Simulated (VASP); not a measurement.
# Eu3Mg (Pm-3m) in VASP: notebook

Eu3Mg is run at these levels: PBEsol; tasks: single point.

Program: VASP 6.6.1. These are calculated values, not measurements. Logs are shortened: lines on timing, memory, paths and dates and some standing lists are left out, and cuts for length are marked.

**1. The cell of the first run**

The structure is cubic, space group Pm-3m (No. 221). Conventional cell: a = 5.299 Å, b = 5.299 Å, c = 5.299 Å, α = 90.00°, β = 90.00°, γ = 90.00°. Within 4.9 Å of Eu (site symmetry 4/mmm) lie 8 Eu at 3.75 Å and 4 Mg at 3.75 Å. Mg (site symmetry m-3m) has 12 Eu at 3.75 Å within 4.9 Å.

**2. Single point, PBEsol, collinear spin, ferromagnetic start**

File INCAR:

```
SYSTEM = Eu3Mg
ALGO = Normal
EDIFF = 1E-6
ENCUT = 520
GGA = PS
ISIF = 2
ISMEAR = 1
ISPIN = 2
LASPH = .True.
LCHARG = .False.
LMAXMIX = 6
LORBIT = 11
LREAL = .False.
LWAVE = .False.
MAGMOM = 7 7 7 0
NBANDS = 38
NELM = 150
PREC = Accurate
SIGMA = 0.5
```

File KPOINTS:

```
k-points
0
Gamma
  5 5 5
  0 0 0
```

File POSCAR:

```
Eu3Mg
1.0
    5.2990700000      0.0000000000      0.0000000000
    0.0000000000      5.2990700000      0.0000000000
    0.0000000000      0.0000000000      5.2990700000
Eu Mg
3 1
Direct
    0.5000000000      0.5000000000      0.0000000000
    0.5000000000      0.0000000000      0.5000000000
    0.0000000000      0.5000000000      0.5000000000
    0.0000000000      0.0000000000      0.0000000000
```

Potentials or basis: VASP PAW PBE potentials, release 64 (Eu, Mg).

On the command line:

```bash
$ cat potpaw_PBE.64/Eu/POTCAR potpaw_PBE.64/Mg/POTCAR > POTCAR
$ mpirun -np 1 vasp_std > vasp.out
```

OUTCAR:

```text
SYSTEM = Eu3Mg
   EDIFF = 1E-6
   ENCUT = 520
   GGA = PS
   ISIF = 2
   ISMEAR = 1
   ISPIN = 2
   LASPH = .True.
   LORBIT = 11
   LREAL = .False.
   NELM = 150
   PREC = Accurate

 ion  position               nearest neighbor table
   1  0.500  0.500  0.000-
   2  0.500  0.000  0.500-
   3  0.000  0.500  0.500-
   4  0.000  0.000  0.000-

  LATTYP: Found a simple cubic cell.
 ALAT       =     5.2990700000

  Lattice vectors:

 A1 = (   5.2990700000,   0.0000000000,   0.0000000000)
 A2 = (   0.0000000000,   5.2990700000,   0.0000000000)
 A3 = (   0.0000000000,   0.0000000000,   5.2990700000)

Analysis of symmetry for initial positions (statically):
=====================================================================
 Subroutine PRICEL returns:
 Original cell was already a primitive cell.

 Routine SETGRP: Setting up the symmetry group for a
 simple cubic supercell.

 Subroutine GETGRP returns: Found 48 space group operations
 (whereof 48 operations were pure point group operations)
 out of a pool of 48 trial point group operations.

The static configuration has the point symmetry O_h .

Analysis of symmetry for dynamics (positions and initial velocities):
=====================================================================
 Subroutine PRICEL returns:
 Original cell was already a primitive cell.

 Routine SETGRP: Setting up the symmetry group for a
 simple cubic supercell.

 Subroutine GETGRP returns: Found 48 space group operations
 (whereof 48 operations were pure point group operations)
 out of a pool of 48 trial point group operations.

The dynamic configuration has the point symmetry O_h .

Analysis of structural, dynamic, and magnetic symmetry:
=====================================================================
 Subroutine PRICEL returns:
 Original cell was already a primitive cell.

 Routine SETGRP: Setting up the symmetry group for a
 simple cubic supercell.

 Subroutine GETGRP returns: Found 48 space group operations
 (whereof 48 operations were pure point group operations)
 out of a pool of 48 trial point group operations.

The overall configuration has the point symmetry O_h .

 Subroutine INISYM returns: Found 48 space group operations
 (whereof 48 operations are pure point group operations),
 and found     1 'primitive' translations

----------------------------------------------------------------------------------------

                                     Primitive cell

  volume of cell :     148.7986

  direct lattice vectors                    reciprocal lattice vectors
     5.299070000  0.000000000  0.000000000     0.188712359  0.000000000  0.000000000
     0.000000000  5.299070000  0.000000000     0.000000000  0.188712359  0.000000000
     0.000000000  0.000000000  5.299070000     0.000000000  0.000000000  0.188712359

  length of vectors
     5.299070000  5.299070000  5.299070000     0.188712359  0.188712359  0.188712359

  position of ions in fractional coordinates (direct lattice)
     0.500000000  0.500000000  0.000000000
     0.500000000  0.000000000  0.500000000
     0.000000000  0.500000000  0.500000000
     0.000000000  0.000000000  0.000000000

  ion indices of the primitive-cell ions
   primitive index   ion index
                 1           1
                 2           2
                 3           3
                 4           4

----------------------------------------------------------------------------------------

 KPOINTS: k-points

Automatic generation of k-mesh.
 Grid dimensions read from file:
 generate k-points for:    5    5    5

 Generating k-lattice:

  Cartesian coordinates                     Fractional coordinates (reciprocal lattice)
     0.037742472  0.000000000  0.000000000     0.200000000  0.000000000  0.000000000
     0.000000000  0.037742472  0.000000000     0.000000000  0.200000000  0.000000000
     0.000000000  0.000000000  0.037742472     0.000000000  0.000000000  0.200000000

  Length of vectors
     0.037742472  0.037742472  0.037742472

  Shift w.r.t. Gamma in fractional coordinates (k-lattice)
     0.000000000  0.000000000  0.000000000

 Subroutine IBZKPT returns following result:
 ===========================================

 Found     10 irreducible k-points:

 Following reciprocal coordinates:
            Coordinates               Weight
  0.000000  0.000000  0.000000      1.000000
  0.200000  0.000000  0.000000      6.000000
  0.400000  0.000000  0.000000      6.000000
  0.200000  0.200000  0.000000     12.000000
  0.400000  0.200000  0.000000     24.000000
  0.400000  0.400000  0.000000     12.000000
  0.200000  0.200000  0.200000      8.000000
  0.400000  0.200000  0.200000     24.000000
  0.400000  0.400000  0.200000     24.000000
  0.400000  0.400000  0.400000      8.000000
   k-points           NKPTS =     10   k-points in BZ     NKDIM =     10   number of bands    NBANDS=     38
   number of dos      NEDOS =    301   number of ions     NIONS =      4
   total plane-waves  NPLWV =  64000
   dimension x,y,z NGX =    40 NGY =   40 NGZ =   40
   dimension x,y,z NGXF=    80 NGYF=   80 NGZF=   80
   ions per type =               3   1
   NGX,Y,Z   is equivalent  to a cutoff of  12.55, 12.55, 12.55 a.u.
   NGXF,Y,Z  is equivalent  to a cutoff of  25.10, 25.10, 25.10 a.u.
 SYSTEM =  Eu3Mg
   PREC   = accura    normal or accurate (medium, high low for compatibility)
   ISTART =      0    job   : 0-new  1-cont  2-samecut
   ICHARG =      2    charge: 1-file 2-atom 10-const
   ISPIN  =      2    spin polarized calculation?
   LNONCOLLINEAR =      F non collinear calculations
   LSORBIT =      F    spin-orbit coupling
   LASPH  =      T    aspherical Exc in radial PAW
   ENCUT  =  520.0 eV  38.22 Ry    6.18 a.u.   9.85  9.85  9.85*2*pi/ulx,y,z
   NELM   =    150;   NELMIN=  2; NELMDL= -5     # of ELM steps
   EDIFF  = 0.1E-05   stopping-criterion for ELM
   LREAL  =      F    real-space projection
   EDIFFG = 0.1E-04   stopping-criterion for IOM
   NSW    =      0    number of steps for IOM
   IBRION =     -1    ionic relax: 0-MD 1-quasi-New 2-CG
   NFREE  =      0    steps in history (QN), initial steepest desc. (CG)
   ISIF   =      2    stress and relaxation
   ISYM   =      2    0-nonsym 1-usesym 2-fastsym
   POTIM  = 0.5000    time-step for ionic-motion
   TEBEG  =    0.0;   TEEND  =   0.0 temperature during run
   PSTRESS=    0.0 pullay stress
   NELECT =      53.0000    total number of electrons
   NUPDOWN=      -1.0000    fix difference up-down
   EMIN   =  10.00;   EMAX   =-10.00  energy-range for DOS
   EFERMI =   0.00;   METHOD = LEGACY
   ISMEAR =     1;   SIGMA  =   0.50  broadening in eV -4-tet -1-fermi 0-gaus
   EFERMI_NEDOS =   21; number of points for ismear=-14 and -15
   IALGO  =     38    algorithm
   IMIX   =      4    mixing-type and parameters
     AMIX     =   0.40;   BMIX     =  1.00
     AMIX_MAG =   1.60;   BMIX_MAG =  1.00
  volume/ion in A,a.u.               =      37.20       251.04
  Fermi-wavevector in a.u.,A,eV,Ry     =   1.160470  2.192970 18.322828  1.346690
  Thomas-Fermi vector in A             =   2.297052
   LORBIT       =     11    0 simple, 1 ext, 2 COOP (PROOUT), +10 PAW based schemes
   GGA     = PS    functional components
   LHFCALC =     F    Hartree Fock is set to
   AEXX    =    0.0000 exact exchange contribution
   IVDW    =     0    specifies the selected vdW correction
   LEPSILON=     F    determine dielectric tensor
   LRPA    =     F    only Hartree local field effects (RPA)
 spin polarized calculation
 Methfessel and Paxton  Order N= 1 SIGMA  =   0.50
  energy-cutoff  :      520.00
  volume of cell :      148.80
 maximum number of plane-waves:      4022
 NGX is ok and might be reduce to    40
   NGX = 19   NGY = 19   NGZ = 19

 number of electron      52.9999988 magnetization      22.5432005

 Free energy of the ion-electron system (eV)
  ---------------------------------------------------
  ext. energy  EPLUGINS =         0.00000000
  ---------------------------------------------------
  free energy    TOTEN  =       -36.57408885 eV

  energy without entropy =      -36.90197056  energy(sigma->0) =      -36.68338276

 E-fermi :   2.0044     XC(G=0):  -8.8906

 val. band max:        1.9716271429   @ k =   0.4000   0.4000   0.2000
 cond. band min:       2.0187595548   @ k =   0.0000   0.0000   0.0000
 fundamental gap:      0.0471324119
 Fermi energy:         2.0043619138

 spin component 1

 k-point     1 :       0.0000    0.0000    0.0000
  band No.  band energies     occupation
      1     -39.6153      1.00000
      2     -39.5597      1.00000
      3     -39.5597      1.00000
      4     -18.5996      1.00000
      5     -18.5996      1.00000
      6     -18.5996      1.00000
[... 30 lines left out ...]
     37       1.6551      0.95937
     38       1.6954      0.92792
[... 367 lines left out ...]
     37       1.6699      0.94852
     38       2.1238      0.30415
 Fermi energy:         2.0043619138

 spin component 2

 k-point     1 :       0.0000    0.0000    0.0000
  band No.  band energies     occupation
      1     -36.4946      1.00000
      2     -36.4248      1.00000
      3     -36.4248      1.00000
      4     -16.3131      1.00000
      5     -16.3131      1.00000
      6     -16.3131      1.00000
[... 30 lines left out ...]
     37       6.3608     -0.00000
     38       6.3742     -0.00000
[... 367 lines left out ...]
     37       6.3487     -0.00000
     38       6.3879     -0.00000

------------------------ aborting loop because EDIFF is reached ----------------------------------------

  FORCE on cell =-STRESS in cart. coord.  units (eV):
  Direction    XX          YY          ZZ          XY          YZ          ZX
  --------------------------------------------------------------------------------------
  -------------------------------------------------------------------------------------
  Total       -1.9199277     -1.9199277     -1.9199277     -0.0000000     -0.0000000      0.0000000
  in kB      -20.6726657    -20.6726657    -20.6726657     -0.0000000     -0.0000000      0.0000000
  external PRESSURE =     -20.6726657 kB  Pullay stress =       0.0000000 kB

 VOLUME and BASIS-vectors are now :
 -----------------------------------------------------------------------------
  energy-cutoff  :      520.00
  volume of cell :      148.80
      direct lattice vectors                 reciprocal lattice vectors
     5.299070000  0.000000000  0.000000000     0.188712359  0.000000000  0.000000000
     0.000000000  5.299070000  0.000000000     0.000000000  0.188712359  0.000000000
     0.000000000  0.000000000  5.299070000     0.000000000  0.000000000  0.188712359

 POSITION                                       TOTAL-FORCE (eV/Angst)
 -----------------------------------------------------------------------------------
      2.64954      2.64954      0.00000         0.000000      0.000000      0.000000
      2.64954      0.00000      2.64954         0.000000      0.000000      0.000000
      0.00000      2.64954      2.64954         0.000000      0.000000      0.000000
      0.00000      0.00000      0.00000         0.000000      0.000000      0.000000
 -----------------------------------------------------------------------------------
    total drift:                               -0.000000     -0.000000     -0.000000

  FREE ENERGIE OF THE ION-ELECTRON SYSTEM (eV)
  ---------------------------------------------------
  free  energy   TOTEN  =       -36.5740888517 eV

  energy  without entropy=      -36.9019705626  energy(sigma->0) =      -36.68338276

 total charge

# of ion       s       p       d       f       tot
--------------------------------------------------
    1        2.077   5.681   0.327   6.626  14.711
    2        2.077   5.681   0.327   6.626  14.711
    3        2.077   5.681   0.327   6.626  14.711
    4        0.227   0.098   0.005   0.000   0.330
--------------------------------------------------
tot          6.457  17.141   0.986  19.878  44.463

 magnetization (x)

# of ion       s       p       d       f       tot
--------------------------------------------------
    1        0.004  -0.079   0.178   6.623   6.725
    2        0.004  -0.079   0.178   6.623   6.725
    3        0.004  -0.079   0.178   6.623   6.725
    4       -0.014   0.025   0.002   0.000   0.013
--------------------------------------------------
tot         -0.004  -0.214   0.536  19.868  20.186
```

Run time: 18 min. Hardware: 1 thread of AMD EPYC 7R13, shared host; peak memory 0.33 GiB.

Results:

```
Free energy                                           : -36.5741 eV
Pressure                                              : -2.1 GPa
Net moment                                            : 22.54 μB per cell
Site moments                                          : Eu +6.72; Mg +0.01 μB
Valence electrons inside the program's atomic spheres : Eu 14.71; Mg 0.33
```

Levels at points of the mesh, in eV from the Fermi level:
Spin up:
```csv
k point,band 36,band 37,band 38
"(0.00, 0.00, 0.00)",-0.35,-0.35,-0.31
```
Spin down:
| k point | band 12 | band 13 | band 14 | band 15 | band 16 | band 17 | band 18 | band 19 |
| --- | --- | --- | --- | --- | --- | --- | --- | --- |
| (0.00, 0.00, 0.00) | -17.79 | -4.17 | -1.30 | 0.01 | 0.01 | 0.76 | 0.76 | 0.76 |

Caveat: the highest band isn't always empty, so the run may have too few bands; the PAW data sets were made with another functional, which shifts forces and pressure a little; spin-orbit coupling is left out, which moves the levels of the heavy elements; semilocal functionals describe open f shells poorly, which spoils levels, moments and volumes. The state reached can hang on the start; a lower one may exist.

(Continued in part 2 of 2.)

Refining the calculation:

The output of one of the VASP runs behind these results (Eu3Mg, PBEsol, 5×5×5 mesh) holds a warning:

```
Your highest band is occupied at some k-points! Unless you are
performing a calculation for an insulator or semiconductor, without
unoccupied bands, you have included TOO FEW BANDS!! Please increase
the parameter NBANDS in file INCAR to ensure that the highest band
is unoccupied at all k-points. It is always recommended to include
a few unoccupied bands to accelerate the convergence of
molecular-dynamics runs (even for insulators or semiconductors),
since the presence of unoccupied bands improves wavefunction
prediction and helps to suppress 'band-crossings'.
```

With 38 bands the highest one wasn't always empty. A run without an empty band can't tell whether further states should be occupied, and if they should, its results are off.

The run was repeated with this line in the INCAR, all else as before:

```
NBANDS = 54
```

The warning no longer appears.

|  | first run | second run |
| --- | --- | --- |
| energy per atom, σ → 0 (eV) | -9.1708 | -9.1715 |
| pressure (GPa) | -2.07 | -2.11 |
| size of the cell's net moment (μB) | 22.54 | 22.92 |

With the change the net moment rises by 0.38 μB. As far as this setting goes, the second run's values are the better ones. The other settings and the input cell are as before, and weren't tested.

Both runs used VASP 6.6.1, the later one in a build with local bug fixes that don't change this comparison. The second took 206 s on one core of an Intel Xeon 6975P-C, on a shared host.
